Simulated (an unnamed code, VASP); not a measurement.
# WS2 (Tungstenite): VASP beside the unnamed code, part 2 of 2

One calculation is typed for both programs; each brings its own data sets. How far apart do they land? The cell is taken from a series of runs on this material, whose earlier steps may have relaxed, scaled, displaced or heated it; both programs get it as it stands.

VASP 6.6.1 and the unnamed code.

So far: The structure; VASP: G0W0 gap, LDA.

## 3. The unnamed code: G0W0 gap, LDA

Level of this step: the unnamed code beside VASP: G0W0 on Kohn-Sham DFT, plane waves, LDA (unnamed code).

The unnamed code runs on its PAW soft_1 files.

The same cell, functional (in two slightly different forms) and mesh now go to the unnamed code, which takes its cutoff from its data sets.

The input, input.yaml:

```yaml
crystal:
  lattice:
    - [3.1532, 0.0, 0.0]
    - [-1.5766, 2.7307513032, 0.0]
    - [0.0, 0.0, 12.323]
  atoms:
    - { symbol: W, position: [0.3333333333, 0.6666666667, 0.25] }
    - { symbol: W, position: [0.6666666667, 0.3333333333, 0.75] }
    - { symbol: S, position: [0.3333333333, 0.6666666667, 0.6225] }
    - { symbol: S, position: [0.6666666667, 0.3333333333, 0.1225] }
    - { symbol: S, position: [0.3333333333, 0.6666666667, 0.8775] }
    - { symbol: S, position: [0.6666666667, 0.3333333333, 0.3775] }
kpoints:
  mp_grid: { grid: [6, 6, 2] }
hamiltonian:
  xc: lda
  pseudopotentials: { kind: paw, paw: { folder: soft_1 }, xc_functional: pbe }
scf:
  occupations: { method: fixed }
gw:
  n_empty_bands: 240
  ecut_chi: 100
  qp_bands: [v2, c2]
  qp_kpoints: band_edges
  screening: { model: contour_deformation }
```

Run with:

```
$ dft run input.yaml --threads 3 --pin off --max-ram 92160MiB --backend cuda --events-out ev --progress --plain --runs-dir out --devices 1 --max-vram 13GiB
```

Numbers of over 12 decimals in the logs are rounded to 6 here.

The program printed:

```text
GPUs: using 1 of 1 available (devices: 1).
Engine: dft, x86_64-unknown-linux-gnu
Pseudopotentials: kind: paw
Pseudopotential: W, paw, valence charge 14, recommended cutoff 420 eV (normal), soft_1/W.paw
Pseudopotential: S, paw, valence charge 6, recommended cutoff 420 eV (normal), soft_1/S.paw
Functional definition: SPW92
  exchange = slater_x
  correlation = pw_c
device memory: the entry about to start is reckoned to put 1.1 GiB on a device that reports 41.9 GiB free (of which the cap on the GPU budget leaves the run 13.0 GiB)
GPU FFT provider: cuFFT
GPU libraries: cuBLAS 13.8.2, cuFFT 12.4.0, cuSOLVER 12.3.4
Crystal: 6 atoms, lattice volume = 106.108 Å³
Basis set: ecut = 420 eV, 2057 PW (Γ)
Bands: 32, of which v1, the nominal top of the filled ones, is band 26 counted from 1 (25 counted from 0)
Symmetry: 24 space group operations
Space group: P63/mmc (ITA 194), of the structure as read, at distance tolerance 4.7e-5 Å
k-points: 14 of 72
Non-local potential: W, projectors of the file, l = 0: 3, l = 1: 2, l = 2: 2, l = 3: 1
Non-local potential: S, projectors of the file, l = 0: 2, l = 1: 2, l = 2: 1
PAW form: soft (Blöchl's): semilocal exchange-correlation on the pseudo side does not see the compensation charge
PAW frozen core: W, regenerated for the run's functional, and the local potential with it (the file was generated under x = pbe(κ = 0.804, μ = 0.219515), c = pbe(β = 0.066725))
PAW frozen core: S, regenerated for the run's functional, and the local potential with it (the file was generated under x = pbe(κ = 0.804, μ = 0.219515), c = pbe(β = 0.066725))
PAW one-centre angular grid: W, 590 points (default); XC on 64 Gauss nodes
PAW one-centre angular grid: S, 110 points (default); XC on 64 Gauss nodes
Initial density: superposition of atomic densities (chi_scale 0.1, normalization cell, long waves kept (reshape's long-wave potential 0.03 eV rms))
Initial wavefunctions: pseudopotential atomic-orbital guess
GPU buffer pool allocated for 51840 grid points (all kernels)
GPU transforms: local potential and band sums: pruned to the plane-wave sphere, on 24×24×90
Functional: x = slater, c = lda
SCF iter   1: F=—  HF=-23746.008860 eV  |F-HF|=—  |Δ(HF+E_count)|=         —  Δρ=3.98e-2  dr2=3.27e0  ethr=3.10e-3  ⟨swp⟩=4.9  Hψ=2075  notcnv=0  defer=22
preconditioner: auto → Resta (q_TF=auto, 2.423 Å⁻¹)  ε∞=7.5  [insulator: Δε(μ)=0.869 eV  Ē_g=8.489 eV  n_scr=26 (ndim 8)  ℏωp=21.6 eV  f_vac=0.001  ε∞_Penn≈7.5]
SCF iter   2: F=—  HF=-23745.307250 eV  |F-HF|=—  |Δ(HF+E_count)|=   7.02e-1  Δρ=2.28e-2  dr2=9.55e-1  ethr=3.10e-3  ⟨swp⟩=2.4  Hψ=685  notcnv=0  defer=47
SCF iter   3: F=—  HF=-23745.031299 eV  |F-HF|=—  |Δ(HF+E_count)|=   2.76e-1  Δρ=5.03e-3  dr2=5.32e-2  ethr=1.84e-3  ⟨swp⟩=2.6  Hψ=741  notcnv=0  defer=43
SCF iter   4: F=—  HF=-23745.022491 eV  |F-HF|=—  |Δ(HF+E_count)|=   8.81e-3  Δρ=2.39e-3  dr2=7.83e-3  ethr=1.02e-4  ⟨swp⟩=2.6  Hψ=764  notcnv=0  defer=52
SCF iter   5: F=—  HF=-23745.021351 eV  |F-HF|=—  |Δ(HF+E_count)|=   1.14e-3  Δρ=5.83e-4  dr2=7.51e-4  ethr=1.51e-5  ⟨swp⟩=2.3  Hψ=684  notcnv=0  defer=54
SCF iter   6: F=—  HF=-23745.021289 eV  |F-HF|=—  |Δ(HF+E_count)|=   6.26e-5  Δρ=1.49e-4  dr2=7.42e-5  ethr=1.44e-6  ⟨swp⟩=2.0  Hψ=633  notcnv=0  defer=50
SCF iter   7: F=—  HF=-23745.021293 eV  |F-HF|=—  |Δ(HF+E_count)|=   4.07e-6  Δρ=5.44e-5  dr2=4.31e-6  ethr=1.43e-7  ⟨swp⟩=2.1  Hψ=684  notcnv=0  defer=34
SCF iter   8: F=—  HF=-23745.021292 eV  |F-HF|=—  |Δ(HF+E_count)|=   5.92e-7  Δρ=7.33e-6  dr2=1.56e-7  ethr=8.30e-9  ⟨swp⟩=2.6  Hψ=791  notcnv=0  defer=34
SCF iter   9: F=-23745.021292 eV  HF=-23745.021292 eV  |F-HF|=9.83e-9  |Δ(HF+E_count)|=   4.05e-9  Δρ=2.60e-6  dr2=1.43e-8  ethr=1.92e-10  ⟨swp⟩=6.8  Hψ=1701  notcnv=0
SCF 1 converged in 9 iterations: F = -23745.021292 eV  dr2 = 1.43e-8
  greatest PAW one-centre occupation: 0.999 electrons in one spin orbital (limit 2), on the W atom at site 1 (counted from 0), in its partial waves of l = 0
device memory: the entry about to start is reckoned to put 1.2 GiB (of the 1.2 GiB reckoned in all, the device holds 0.1 GiB already) on a device that reports 42.1 GiB free (of which the cap on the GPU budget leaves the run 12.9 GiB)
NSCF: frozen V_eff on 14 k-points, pencils in batches of 32, up to order 128
the band table was solved once the SCF had ended and its energy, with any forces and stress, was formed, with the checks that follow a solve (1880 applications of the Hamiltonian). They found nothing against the state; the energy, forces and stress were not computed again (output.eigenvalues in the input reference)
device memory: the entry about to start is reckoned to put 4.1 GiB on a device that reports 43.4 GiB free (of which the cap on the GPU budget leaves the run 13.0 GiB)
NSCF: frozen V_eff on 14 k-points
G₀W₀ screening: q 1/14
[... further progress lines ...]
SCF converged after 9 iterations
Free energy (F): -23745.021292 eV
Harris-Foulkes:  -23745.021292 eV  (|F-HF|=9.83e-9)
Internal energy: -23745.021292 eV  (E = F + TS)
E sigma→0 (E₀):  -23745.021292 eV
Fermi energy:    11.446682 eV
--- Per-component energies (eV) ---
  E_band       = -385.694101
  E_kinetic    = 1271.963568
  E_local      = -3420.005842  (includes V_loc(G=0)·N_el)
  E_nonlocal   = 103.709094
  E_hartree    = 1415.621311
  E_xc         = -886.239356
  E_vxc        = -797.072037  (∫ρ·V_xc dr)
  E_paw        = -18956.484721  (= ΣΔE_a)
  E_vpaw       = -375.527723  (= ΣTr[D̂ρ^β])
  E_aug_tail   = 0.000306  (compensation charges beyond the density's cutoff)
  E_ewald      = -3274.764942
  E_core_change = 1.179289  (= ΣΔE_core)
  E_smearing   = -0.000000  (= −TS)
  E_closure    = -0.000000  (closes the sum)
  Σ components = -23745.021292   (vs F -23745.021292, Δ=0.00e0)
--- Band table (eV; the first three rows and the last of 14) ---
  k-point 0: bands = [... 22 lower, 9.2612, 9.9868, 10.1663, 11.4467, 13.7387, 13.7387, 13.7493, 13.7493, ... 2 higher]
  k-point 1: bands = [... 22 lower, 9.2345, 9.2345, 11.1287, 11.1287, 13.7323, 13.7323, 13.7323, 13.7323, ... 2 higher]
  k-point 2: bands = [... 22 lower, 9.1453, 10.0451, 10.1504, 10.5997, 12.9687, 13.4418, 13.5544, 13.6756, ... 2 higher]
  k-point 13: bands = [... 22 lower, 8.3726, 8.3726, 10.7681, 10.7681, 12.7058, 12.7058, 13.9369, 13.9369, ... 2 higher]
--- G₀W₀: contour deformation, 7 samples at zero and on the imaginary axis and 1 off it, 72 q-points, 240 empty bands' worth ---
  eigenvalues of the whole cell's RPA ε∞ on this k-mesh (on a slab, of 1 + 4πα/V) = 6.3057, 14.4768, 14.4768; static W/v taken at q = 0 is 0.072493
  bands read: the sum over 266 bands ends inside a degenerate multiplet in 3 slots, whose members it reads at an even weight; the widest, k=1: bands 265 to 268 (counted from 1) at 2/4 each
  gw.qp_kpoints: band_edges: 10 of 14 stored k-points solved, in 1 pass; an edge of the gap read off the rows below is read off those points alone
    valence top: of the k-points left out ik 6 came nearest to being solved in a further pass, in band 26 (counted from 1, as in the quasiparticle table): it holds the edge there only if its correction is more favourable than any solved in that band by at least 1.493 eV; those differ by 0.091 eV
    conduction bottom: of the k-points left out ik 4 came nearest to being solved in a further pass, in band 27 (counted from 1, as in the quasiparticle table): it holds the edge there only if its correction is more favourable than any solved in that band by at least 0.689 eV; those differ by 0.135 eV
    ik  band        ε_KS         Σx   Σc(E_QP)       V_xc       Z   E_QP_lin       E_QP  E_QP is
     0    25     10.1663   -18.2151     1.0634   -17.2650  0.7516    10.2794    10.2797  root
     0    26     11.4467   -19.4834     0.5551   -19.0946  0.7580    11.6129    11.6132  root
     0    27     13.7387   -13.7548    -4.2425   -18.6658  0.7580    14.4154    14.4072  root
     0    28     13.7387   -13.7548    -4.2425   -18.6658  0.7580    14.4154    14.4072  root
     1    25     11.1287   -19.1844     0.8248   -18.4717  0.7582    11.2406    11.2408  root
     1    26     11.1287   -19.1844     0.8248   -18.4717  0.7582    11.2406    11.2408  root
     1    27     13.7323   -13.7044    -4.2230   -18.5861  0.7576    14.3991    14.3910  root
     1    28     13.7323   -13.7044    -4.2230   -18.5861  0.7576    14.3991    14.3910  root
     2    25     10.1504   -18.8134     1.1397   -17.7983  0.7514    10.2747    10.2749  root
     2    26     10.5997   -19.1697     0.9611   -18.3350  0.7553    10.7259    10.7262  root
     2    27     12.9687   -13.2917    -3.9083   -17.7591  0.7613    13.5328    13.5279  root
     2    28     13.4418   -14.0598    -3.9747   -18.6220  0.7514    14.0357    14.0292  root
     3    25     10.5381   -19.2022     1.0861   -18.2168  0.7550    10.6387    10.6388  root
     3    26     10.5381   -19.2022     1.0861   -18.2168  0.7550    10.6387    10.6388  root
     3    27     13.2622   -13.6401    -4.0394   -18.2706  0.7580    13.8594    13.8532  root
     3    28     13.2622   -13.6401    -4.0394   -18.2706  0.7580    13.8594    13.8532  root
     8    25      9.9002   -19.5724     1.3545   -18.3325  0.7490    10.0145    10.0148  root
     8    26      9.9213   -19.5884     1.3150   -18.4073  0.7486    10.0549    10.0552  root
     8    27     12.3499   -12.9272    -3.7003   -17.1819  0.7693    12.9082    12.9042  root
     8    28     13.2463   -14.1792    -4.1549   -18.9720  0.7545    13.8919    13.8842  root
     9    25      9.9168   -19.5897     1.3334   -18.3795  0.7489    10.0398    10.0400  root
     9    26      9.9168   -19.5897     1.3334   -18.3795  0.7489    10.0398    10.0400  root
     9    27     12.7647   -13.4946    -3.8904   -17.9826  0.7647    13.3677    13.3623  root
     9    28     12.7647   -13.4946    -3.8904   -17.9826  0.7647    13.3677    13.3623  root
[...]
12    25     10.6721   -18.6550     0.6550   -18.1637  0.7603    10.8355    10.8358  root
    12    26     10.8911   -19.1769     0.5703   -18.7979  0.7602    11.0822    11.0825  root
    12    27     12.7056   -15.7174    -3.8653   -20.2716  0.7594    13.4016    13.3944  root
    12    28     12.7056   -15.7174    -3.8653   -20.2716  0.7594    13.4016    13.3944  root
    13    25     10.7681   -18.8427     0.6070   -18.4124  0.7604    10.9444    10.9448  root
    13    26     10.7681   -18.8427     0.6070   -18.4124  0.7604    10.9444    10.9448  root
    13    27     12.7058   -15.7238    -3.8652   -20.2780  0.7593    13.4020    13.3947  root
    13    28     12.7058   -15.7238    -3.8652   -20.2780  0.7593    13.4020    13.3947  root
```

The job ended after 16 s (1 × NVIDIA H100 80GB HBM3 (shared by up to 6 runs) with 3 threads of AMD EPYC 7R13 (Zen 3), shared host; peak memory 1.3 GiB).

Reading the cycles: dr2 is the Hartree energy of the density residual (eV), the measure of convergence; HF is the Harris–Foulkes estimate of the energy, which meets the free energy F at convergence.

## 4. Comparison

Known differences besides the potentials themselves: the two LDA forms differ slightly; fixed occupations in the unnamed code, narrow Gaussian smearing in VASP; the cutoff is 420 eV in the unnamed code and 340 eV in VASP; VASP's log shows a relativistic correction to its local exchange, the unnamed code's none; the unnamed code integrates over frequency by contour deformation, VASP on a grid of NOMEGA points; the unnamed code's G0W0 levels solve the quasiparticle equation, VASP's are linearised. Total energies have different zeros and are not compared.

Both answers:

| quantity | unnamed code | VASP | difference |
| --- | --- | --- | --- |
| G0W0 gap on the mesh (eV) | 1.29 | 1.39 | -0.10 |
| Kohn-Sham gap under it (eV) | 0.90 | 0.90 | 0.00 |

VASP's log warns that its frequency grid doesn't suit quasiparticle energies on this mesh.

## 5. What came out

* difference in G0W0 gap on the mesh (G0W0 gap, LDA): -0.097 eV

**Reading.** The difference in G0W0 gap on the mesh is -0.097 eV (G0W0 gap, LDA). Such differences can come from data sets, numerical settings and the points named under the comparisons, not from the functional's error against experiment.

## A fault in the set-up: too few frequencies

The run discussed here is from an earlier part, so its input isn't shown above.

The log of VASP's G0W0 run holds a warning that should have been acted on:

```text
 -----------------------------------------------------------------------------
|                                                                             |
|           W    W    AA    RRRRR   N    N  II  N    N   GGGG   !!!           |
|           W    W   A  A   R    R  NN   N  II  NN   N  G    G  !!!           |
|           W    W  A    A  R    R  N N  N  II  N N  N  G       !!!           |
|           W WW W  AAAAAA  RRRRR   N  N N  II  N  N N  G  GGG   !            |
|           WW  WW  A    A  R   R   N   NN  II  N   NN  G    G                |
|           W    W  A    A  R    R  N    N  II  N    N   GGGG   !!!           |
|                                                                             |
|     Automatic setting of frequency mesh for GW failed. Frequency mesh       |
|     properly not suitable for determining QP energies. Consider             |
|     increasing number of kpoints.                                           |
|                                                                             |
 -----------------------------------------------------------------------------
```

The input set NOMEGA = 64 and nothing else about the grid, which reaches 227 eV with a spacing of 0.72 eV near 10 eV. Its first step, 0.81 eV, is too large beside a starting gap of 0.90 eV. The warning suggests more k points, but the grid itself can be refined on the same mesh. Unless CSHIFT is set, fewer frequencies also mean a wider broadening of the response, and a wide broadening shifts the quasiparticle levels.

The rerun takes more frequencies, sets the end of the grid's dense part (OMEGAMAX), and fixes CSHIFT so that grid and broadening can be tested one at a time. After a fresh ground state and empty bands, the GW step runs with these changes:

```diff
-NOMEGA = 64
+NOMEGA = 384
+MAXMEM = 1400
+OMEGAMAX = 30
+CSHIFT = 0.2
```

MAXMEM only caps each rank's memory. Started by `mpirun -np 16 vasp_std`, it gives these band edges in OUTCAR:

```text
 k-point   1 :       0.0000    0.0000    0.0000
  band No.  KS-energies  QP-energies   sigma(KS)   V_xc(KS)     V^pw_x(r,r')   Z            occupation Imag(sigma)
    ...
     26       7.6577       7.8091     -15.2450     -15.4443     -15.9046       0.7595       2.0000       0.0136
    ...
 k-point   5 :       0.1667    0.1667    0.0000
  band No.  KS-energies  QP-energies   sigma(KS)   V_xc(KS)     V^pw_x(r,r')   Z            occupation Imag(sigma)
    ...
     27       8.5564       9.1016     -13.4139     -14.1221      -9.9176       0.7698       0.0000      -0.0353
```

The series that tests it:

| run | NOMEGA | OMEGAMAX (eV) | CSHIFT (eV) | spacing near 10 eV (eV) | grid warning | gap (eV) |
| --- | --- | --- | --- | --- | --- | --- |
| first run | 64 | default | default | 0.72 | yes | 1.388 |
| the same again | 64 | default | default | 0.72 | yes | 1.388 |
| test | 192 | 30 | 0.4 | 0.30 | no | 1.304 |
| test | 192 | 30 | 0.2 | 0.30 | no | 1.293 |
| rerun | 384 | 30 | 0.2 | 0.15 | no | 1.292 |

Doubling the grid from 192 to 384 points moves the gap by under 1 meV, and the warning is gone. Halving the broadening from 0.4 to 0.2 eV moves it by 11 meV. That leaves about 0.02 eV of doubt from the frequency integration. The first run was on 8 MPI ranks of Intel Xeon 6975P-C (Granite Rapids), shared host. The new runs used another build of VASP 6.6.1, on 16 MPI ranks of AMD EPYC (Zen 4) in a virtual machine, shared host.

The quasiparticle gap on this mesh is 1.29 eV, not 1.39 eV: the first grid put it 0.10 eV (7 %) too high. The GW correction to the starting gap is +0.39 eV in place of +0.49 eV. Anything else that rests on VASP's first quasiparticle levels still carries the first grid's error. The reruns keep the bands, response cutoff and k mesh of the first, so they say nothing about convergence in those.

Beside the unnamed code, whose run is unchanged:

| quantity (eV) | unnamed code | VASP, first | VASP, rerun | difference, first | difference, rerun |
| --- | --- | --- | --- | --- | --- |
| G0W0 gap | 1.29 | 1.39 | 1.29 | -0.10 | 0.00 |

The two programs' G0W0 gaps were 0.10 eV apart, and now agree to 0.01 eV. Most of the first difference came from VASP's frequency grid.

[Lines on the potential files, build, host, timing and source positions are cut from VASP's logs without a mark.]

[Logs are printed without paths, hosts, clocks, repeated set-up lines and the standing remarks that a program may print on its own settings, such as how far it seeks lower states.]

[Hosts, paths, dates, database ids (printed as entryN), source tags and the programs' standing remarks are cut or masked in the printed files.]
